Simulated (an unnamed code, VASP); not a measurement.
# Two plane-wave programs on SiGe3

```xyz
4
Lattice="2.9559 0.0000 0.0000 0.0000 2.9559 0.0000 0.0000 0.0000 8.3606" Properties=species:S:1:pos:R:3 pbc="T T T"
Si    0.0000    0.0000    4.1803
Ge    0.0000    0.0000    0.0000
Ge    1.4780    1.4780    2.0901
Ge    1.4780    1.4780    6.2704
```

Alike in both runs: task relaxation of cell and atoms; functional PBE; k mesh 6 × 6 × 2; occupations gaussian, width 0.1 eV; no spin polarisation.

```csv
,VASP,unnamed code
version,VASP 6.6.1,unnamed code
potentials or method,"VASP PAW PBE potentials, release 64 (Si, Ge_d), cutoff 600 eV","scalar-relativistic, plane waves, PAW"
valence electrons in the cell,46,46
```

|  | VASP | unnamed code | unnamed code less VASP |
| --- | --- | --- | --- |
| gap on the k mesh at the Fermi level, each at its own relaxed structure (eV) | none | none | - |
| relaxed volume (Å³/atom) | 18.62 | 18.69 | +0.069 |
| relaxed cell length with the largest relative difference (Å) | 8.664 | 8.570 | -0.0940 |

A gap of «none» marks a metal or a gap that the smearing closes.

The k mesh is coarse, so the values compare programs but aren't converged. Noted on VASP's run: too few bands were computed for a metal, which may touch its energy and stress.

Cost of the runs:

|  | VASP | unnamed code |
| --- | --- | --- |
| wall time | not given | 19 s |
| run on | 1 core | 1 thread |
| processor | Intel Xeon 6975P-C (Granite Rapids) | Intel Xeon at 2.7 GHz |
| launch command | `mpirun -np 1 vasp_std > vasp.out` | `dft run input.yaml --threads 1 --pin off --max-ram 2560MiB --backend cpu --events-out ev --progress --plain --runs-dir out` |

Each time is that of a single run on a shared host, so it is rough. The unnamed code's time covers its whole relaxation, of 7 steps. The unnamed code was a development build.

Follow-up:

There is a warning in the output of the VASP run above:

```
Your highest band is occupied at some k-points! Unless you are
performing a calculation for an insulator or semiconductor, without
unoccupied bands, you have included TOO FEW BANDS!! Please increase
the parameter NBANDS in file INCAR to ensure that the highest band
is unoccupied at all k-points. It is always recommended to include
a few unoccupied bands to accelerate the convergence of
molecular-dynamics runs (even for insulators or semiconductors),
since the presence of unoccupied bands improves wavefunction
prediction and helps to suppress 'band-crossings'.
```

With 27 bands the highest one wasn't always empty. A run without an empty band can't tell whether further states should be occupied, and if they should, its results are off.

The run was repeated with this line in the INCAR, and nothing else changed:

```
NBANDS = 38
```

The warning no longer appears.

|  | first run | second run |
| --- | --- | --- |
| relaxed volume per atom (Å³) | 18.62 | 18.74 |
| relaxed length of the third cell vector (Å) | 8.664 | 8.622 |

The relaxed cell differs a little between the runs, which may also reflect where each relaxation stopped.

Both runs used VASP 6.6.1, the later one in a build with local bug fixes that don't change this comparison.
